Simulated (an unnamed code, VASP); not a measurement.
# YbAs: VASP beside the unnamed code

Aim: how closely do two programs agree when they are given the same cell, functional and k mesh?

Program: the unnamed code. Level of theory: plane waves, with VASP 6.6.1 beside it; single point at PBEsol. Results are calculated unless marked as measured.

## (1) Set-up

It takes space group Fm-3m (No. 225, cubic). The conventional cell has a = 5.698 Å, b = 5.698 Å, c = 5.698 Å, α = 90.00°, β = 90.00°, γ = 90.00°. Nearest to Yb lie 6 As at 2.85 Å. Nearest to As lie 6 Yb at 2.85 Å. Farther neighbours are not listed.

As a file:

```cif
data_structure
_symmetry_space_group_name_H-M 'Fm-3m'
_symmetry_Int_Tables_number 225
_cell_length_a 5.6980
_cell_length_b 5.6980
_cell_length_c 5.6980
_cell_angle_alpha 90.000
_cell_angle_beta 90.000
_cell_angle_gamma 90.000
_cell_volume 185.00
loop_
_atom_site_label
_atom_site_type_symbol
_atom_site_symmetry_multiplicity
_atom_site_Wyckoff_symbol
_atom_site_fract_x
_atom_site_fract_y
_atom_site_fract_z
_atom_site_occupancy
Yb1 Yb 4 a 0.00000 0.00000 0.00000 1
As1 As 4 b 0.00000 0.00000 0.50000 1
```

## (2) VASP: single point, PBEsol

A single point gives forces, pressure and levels at one fixed geometry, so differences don't come from the geometry; what else differs is listed under the comparison.

Lines of VASP's logs that name or quote its potential files are left out.

INCAR reads:

```
SYSTEM = YbAs
PREC = Accurate
ENCUT = 420
EDIFF = 1E-06
NELM = 150
ISMEAR = 1
SIGMA = 0.15
LREAL = .FALSE.
ALGO = Normal
GGA = PS
NBANDS = 37
ISPIN = 2
MAGMOM = 1 -1 0 0
LMAXMIX = 6
AMIX = 0.2
BMIX = 1E-04
AMIX_MAG = 0.8
BMIX_MAG = 1E-04
LORBIT = 11
LWAVE = .FALSE.
LCHARG = .FALSE.
KPAR = 4
```

POSCAR reads:

```
YbAs
1.0
    0.0000000000      2.8490000000      2.8490000000
    2.8490000000      0.0000000000      2.8490000000
    5.6980000000      5.6980000000      0.0000000000
Yb As
2 2
Direct
    0.0000000000      0.0000000000      0.0000000000
    0.0000000000      0.0000000000      0.5000000000
    0.5000000000      0.5000000000      0.2500000000
    0.5000000000      0.5000000000      0.7500000000
```

KPOINTS reads:

```
Automatic mesh
0
Gamma
14 14 14
0 0 0
```

Potentials, in the order of the species: Yb and As (PBE family, release 64).

On the command line:

```
> mpirun -np 4 vasp_std
```

Numbers of over 12 decimals in the logs are rounded to 6 here.

What it wrote:

```text
[banner, memory and clock lines left out]
running    4 mpi-ranks, on    1 nodes
 distrk:  each k-point on    1 cores,    4 groups
 distr:  one band on    1 cores,    1 groups

 POSCAR found type information on POSCAR YbAs
 POSCAR found :  2 types and       4 ions
|                                                                             |
|               ----> ADVICE to this user running VASP <----                  |
|                                                                             |
|     You enforced a specific xc type in the INCAR file but a different       |
|     [... a line on the potential file left out ...]
|     I HOPE YOU KNOW WHAT YOU ARE DOING!                                     |
|                                                                             |

 LDA part: xc-table for (Slater+PW92), standard interpolation
 POSCAR, INCAR and KPOINTS ok, starting setup
 FFT: planning ... GRIDC
 FFT: planning ... GRID_SOFT
 FFT: planning ... GRID
 WAVECAR not read
 entering main loop
       N       E                     dE             d eps       ncg     rms          rms(c)
DAV:   1     0.389856086208E+03    0.38986E+03   -0.17518E+04 63528   0.810E+03
DAV:   2     0.577375979924E+02   -0.33212E+03   -0.31757E+03 62785   0.873E+02
DAV:   3    -0.110861481363E+02   -0.68824E+02   -0.67057E+02 60669   0.212E+02
DAV:   4    -0.218266531796E+02   -0.10741E+02   -0.10583E+02 81497   0.734E+01
DAV:   5    -0.238741056915E+02   -0.20475E+01   -0.20177E+01 83320   0.345E+01    0.476E+01
DAV:   6    -0.244236342569E+02   -0.54953E+00   -0.12494E+01 66793   0.131E+02    0.568E+01
DAV:   7    -0.231868557777E+02    0.12368E+01   -0.25693E+00 72328   0.596E+01    0.358E+01
DAV:   8    -0.241561214212E+02   -0.96927E+00   -0.24555E+01 50296   0.175E+02    0.326E+01
DAV:   9    -0.227099154931E+02    0.14462E+01   -0.24764E+00 77136   0.601E+01    0.124E+01
DAV:  10    -0.227723282266E+02   -0.62413E-01   -0.98830E-01 77528   0.284E+01    0.120E+01
DAV:  11    -0.227846011177E+02   -0.12273E-01   -0.39046E-01 78727   0.935E+00    0.148E+01
DAV:  12    -0.227943831795E+02   -0.97821E-02   -0.72964E-02 84216   0.194E+00    0.148E+01
DAV:  13    -0.227958739948E+02   -0.14908E-02   -0.25047E-02 82251   0.960E+00    0.130E+01
DAV:  14    -0.227824752013E+02    0.13399E-01   -0.10472E-02 85040   0.616E+00    0.118E+01
[...]
DAV:  22    -0.227515824179E+02    0.91275E-04   -0.63756E-05 73896   0.931E-02    0.385E+00
DAV:  23    -0.227516302943E+02   -0.47876E-04   -0.77676E-05 67630   0.834E-01    0.375E+00
DAV:  24    -0.227508552286E+02    0.77507E-03   -0.33467E-04 62539   0.182E+00    0.311E+00
DAV:  25    -0.227491803880E+02    0.16748E-02   -0.11860E-03 74388   0.241E+00    0.161E+00
DAV:  26    -0.227489363382E+02    0.24405E-03   -0.96761E-04 79224   0.192E+00    0.873E-01
DAV:  27    -0.227489806617E+02   -0.44324E-04   -0.58393E-04 83728   0.845E-01    0.805E-01
DAV:  28    -0.227489829612E+02   -0.22995E-05   -0.10214E-04 71280   0.114E-01    0.762E-01
DAV:  29    -0.227489827055E+02    0.25570E-06   -0.17435E-06 36736   0.793E-02
   1 F= -.22748983E+02 E0= -.22777305E+02  d E =0.849657E-01  mag=     0.0000
```

Parts of OUTCAR (step 2):

```text
ion  position               nearest neighbor table
   1  0.000  0.000  0.000-   4 2.85   3 2.85   4 2.85   3 2.85   4 2.85   3 2.85
   2  0.000  0.000  0.500-   3 2.85   3 2.85   4 2.85   3 2.85   4 2.85   4 2.85
   3  0.500  0.500  0.250-   1 2.85   1 2.85   2 2.85   1 2.85   2 2.85   2 2.85
   4  0.500  0.500  0.750-   2 2.85   1 2.85   2 2.85   1 2.85   2 2.85   1 2.85

  LATTYP: Found a trigonal (rhomboedric) cell.
 ALAT       =     6.9785962772
 COS(alpha) =     0.8333333333

 Subroutine GETGRP returns: Found 12 space group operations
 (whereof 12 operations were pure point group operations)

The static configuration has the point symmetry D_3d.

 Found    288 irreducible k-points:

   k-points           NKPTS =    288   k-points in BZ     NKDIM =    288   number of bands    NBANDS=     37

   dimension x,y,z NGX =    28 NGY =   28 NGZ =   54
   dimension x,y,z NGXF=    56 NGYF=   56 NGZF=  108

   ENCUT  =  420.0 eV  30.87 Ry    5.56 a.u.   6.73  6.73 13.47*2*pi/ulx,y,z

   NELECT =      58.0000    total number of electrons

 k-points in reciprocal lattice and weights: Automatic mesh
   0.00000000  0.00000000  0.00000000       0.000
   0.07142857  0.00000000  0.00000000       0.002
   0.14285714  0.00000000  0.00000000       0.002
   0.21428571  0.00000000  0.00000000       0.002
   0.28571429  0.00000000  0.00000000       0.002
   0.35714286  0.00000000  0.00000000       0.002
   0.42857143  0.00000000  0.00000000       0.002
   0.50000000  0.00000000  0.00000000       0.001
   0.07142857  0.07142857  0.00000000       0.002
[...]
0.00000000  0.00000000  0.50000000       0.000
   0.50000000  0.00000000  0.50000000       0.001

 average (electrostatic) potential at core
       1 -33.7441       2 -33.7441       3 -50.2663       4 -50.2663

 E-fermi :   2.7028

 spin component 1
 k-point     1 :       0.0000    0.0000    0.0000
  band No.  band energies     occupation
    ...
     23       2.4569      1.02124
     24       2.4633      1.02319
     25       2.4633      1.02319
     26       2.4709      1.02554
     27       2.5110      1.03504
     28       4.2951     -0.00000
     29       4.2951     -0.00000
     30       4.2953     -0.00000
     31       5.5337     -0.00000
     32       5.5337     -0.00000
    ...

 k-point     2 :       0.0714    0.0000    0.0000
  band No.  band energies     occupation
    ...
     23       2.4557      1.02087
     24       2.4590      1.02189
     25       2.4628      1.02307
     26       2.4747      1.02670
     27       2.5125      1.03518
     28       3.7348     -0.00000
     29       4.0010     -0.00000
     30       4.0011     -0.00000
     31       5.6786     -0.00000
     32       5.6786     -0.00000
    ...

 k-point     3 :       0.1429    0.0000    0.0000
  band No.  band energies     occupation
    ...
     23       2.4483      1.01868
     24       2.4492      1.01893
     25       2.4631      1.02315
     26       2.5072      1.03459
     27       2.5165      1.03541
     28       2.9618     -0.01742
     29       3.4686     -0.00000
     30       3.4687     -0.00000
     31       5.8380      0.00000
     32       5.9800      0.00000
    ...

 k-point     4 :       0.2143    0.0000    0.0000
  band No.  band energies     occupation
    ...
     24       2.4424      1.01701
     25       2.4638      1.02335
     26       2.5210      1.03543
     27       2.5934      0.96979
     28       2.5958      0.96461
     29       2.9847     -0.01159
     30       2.9847     -0.01158
     31       5.8409      0.00000
     32       5.9582      0.00000
     33       6.4070      0.00000
    ...

 k-point     5 :       0.2857    0.0000    0.0000
  band No.  band energies     occupation
    ...
     25       2.4645      1.02356
     26       2.5098      1.03491
     27       2.5282      1.03485
     28       2.6458      0.79769
     29       2.6459      0.79693
     30       2.7424      0.28518
     31       5.0623     -0.00000
     32       6.1770      0.00000
     33       6.9577      0.00000
     34       6.9577      0.00000
    ...

 k-point     6 :       0.3571    0.0000    0.0000
  band No.  band energies     occupation
    ...
     25       2.4681      1.02470
     26       2.4682      1.02473
     27       2.4922      1.03160
     28       2.5071      1.03457
     29       2.5498      1.02713
     30       2.9210     -0.02964
     31       4.3797     -0.00000
     32       6.5352      0.00000
     33       7.5974      0.00000
     34       7.5975      0.00000
    ...

  Total       -2.4368328     -2.4368328     -2.4368328     -0.0048021      0.0048021      0.0048021
  in kB      -42.2084088    -42.2084088    -42.2084088     -0.0831774      0.0831774      0.0831774
  external PRESSURE =     -42.2084088 kB  Pullay stress =       0.0000000 kB

  energy-cutoff  :      420.00
  volume of cell :       92.50
      direct lattice vectors                 reciprocal lattice vectors
     0.000000000  2.849000000  2.849000000    -0.175500176  0.175500176  0.175500176
     2.849000000  0.000000000  2.849000000     0.175500176 -0.175500176  0.175500176
     5.698000000  5.698000000  0.000000000     0.087750088  0.087750088 -0.087750088

 POSITION                                       TOTAL-FORCE (eV/Angst)
 -----------------------------------------------------------------------------------
      0.00000      0.00000      0.00000        -0.000000     -0.000000     -0.000000
      2.84900      2.84900      0.00000        -0.000000     -0.000000      0.000000
      2.84900      2.84900      2.84900         0.000000      0.000000      0.000000
      5.69800      5.69800      2.84900         0.000000      0.000000     -0.000000
 -----------------------------------------------------------------------------------
    total drift:                                0.000000      0.000000     -0.000000

  FREE ENERGIE OF THE ION-ELECTRON SYSTEM (eV)
  ---------------------------------------------------
  free  energy   TOTEN  =       -22.7489827055 eV

  energy  without entropy=      -22.8339483853  energy(sigma->0) =      -22.77730460

 total charge
# of ion       s       p       d       f       tot
--------------------------------------------------
    1        2.142   6.050   0.510  13.437  22.139
    2        2.142   6.050   0.510  13.437  22.139
    3        1.222   1.621   0.016   0.000   2.860
    4        1.222   1.621   0.016   0.000   2.860
--------------------------------------------------
tot          6.728  15.343   1.052  26.875  49.998

 magnetization (x)
# of ion       s       p       d       f       tot
--------------------------------------------------
    1        0.000  -0.000  -0.000   0.013   0.013
    2       -0.000   0.000   0.000  -0.013  -0.013
    3        0.000   0.000   0.000   0.000   0.000
    4        0.000   0.000   0.000   0.000   0.000
--------------------------------------------------
tot          0.000   0.000   0.000   0.000   0.000

[... 1 further part left out ...]
```

The run ends at a pressure of -4.22 GPa.

## Going back: the electronic cycle stopped too early and LASPH was left off

The electronic cycle of VASP's single point in step 2 ended like this:

```text
DAV:  27    -0.227489806617E+02   -0.44324E-04   -0.58393E-04 83728   0.845E-01    0.805E-01
DAV:  28    -0.227489829612E+02   -0.22995E-05   -0.10214E-04 71280   0.114E-01    0.762E-01
DAV:  29    -0.227489827055E+02    0.25570E-06   -0.17435E-06 36736   0.793E-02
```

It met EDIFF = 1e-06 eV while the density's residual, rms(c) in the last column, was still 0.076. EDIFF only tests the change in energy from one step to the next, and that can pause while the density is still moving.

The input of the same run doesn't set LASPH, which is off by default. Inside the PAW spheres, exchange and correlation then miss part of what the density's non-spherical shape contributes. That usually matters most for d and f shells, such as those of Yb, and VASP doesn't warn of it.

The rerun has a tighter EDIFF and turns LASPH on. Its thresholds are tighter too, and the first input is also run with tightened thresholds, to tell their effect from the setting's. Changes to INCAR:

```diff
-EDIFF = 1E-06
+EDIFF = 1E-09
-NELM = 150
+NELM = 300
-KPAR = 4
+KPAR = 16
+LASPH = .TRUE.
```

KPAR shares the k points among the ranks. Started by `mpirun -np 16 vasp_std`, it ends with:

```text
DAV:  55    -0.227504128861E+02    0.14461E-08   -0.19420E-08 63997   0.107E-03    0.216E-03
DAV:  56    -0.227504128801E+02    0.59572E-08   -0.81481E-10 29331   0.261E-03    0.162E-03
DAV:  57    -0.227504128794E+02    0.71668E-09   -0.47235E-10 28897   0.198E-03
   1 F= -.22750413E+02 E0= -.22779564E+02  d E =0.874529E-01  mag=    -0.0000
```

Before and after:

| run | EDIFF (eV) | last rms(c) | LASPH | pressure (GPa) |
| --- | --- | --- | --- | --- |
| first run | 1e-06 | 7.6e-02 | off | -4.22 |
| tighter thresholds | 1e-08 | 3.1e-04 | off | -0.54 |
| test | 1e-08 | 4.1e-04 | on | -0.54 |
| rerun | 1e-09 | 1.6e-04 | on | -0.55 |

The last step of the series changes these results by at most 0.01 GPa, which is about how well the rerun is converged in these settings. The first run was on 4 MPI ranks of Intel Xeon Platinum 8488C (Sapphire Rapids), shared host. The new runs used another build of VASP 6.6.1, on 16 MPI ranks of AMD EPYC (Zen 4) in a virtual machine, shared host.

The pressure goes from -4.22 to -0.55 GPa. The second row already has most of that change, so it comes mainly from how the first run was converged. The new values replace the first ones. The other numbers above are still those of the first settings.

(Part 1 of 2 ends here.)

[Lines on the potential files, build, host, timing and source positions are cut from VASP's logs without a mark.]

[Logs are printed without paths, hosts, clocks, repeated set-up lines and the standing remarks that a program may print on its own settings, such as how far it seeks lower states.]

[Hosts, paths, dates, database ids (printed as entryN), source tags and the programs' standing remarks are cut or masked in the printed files.]
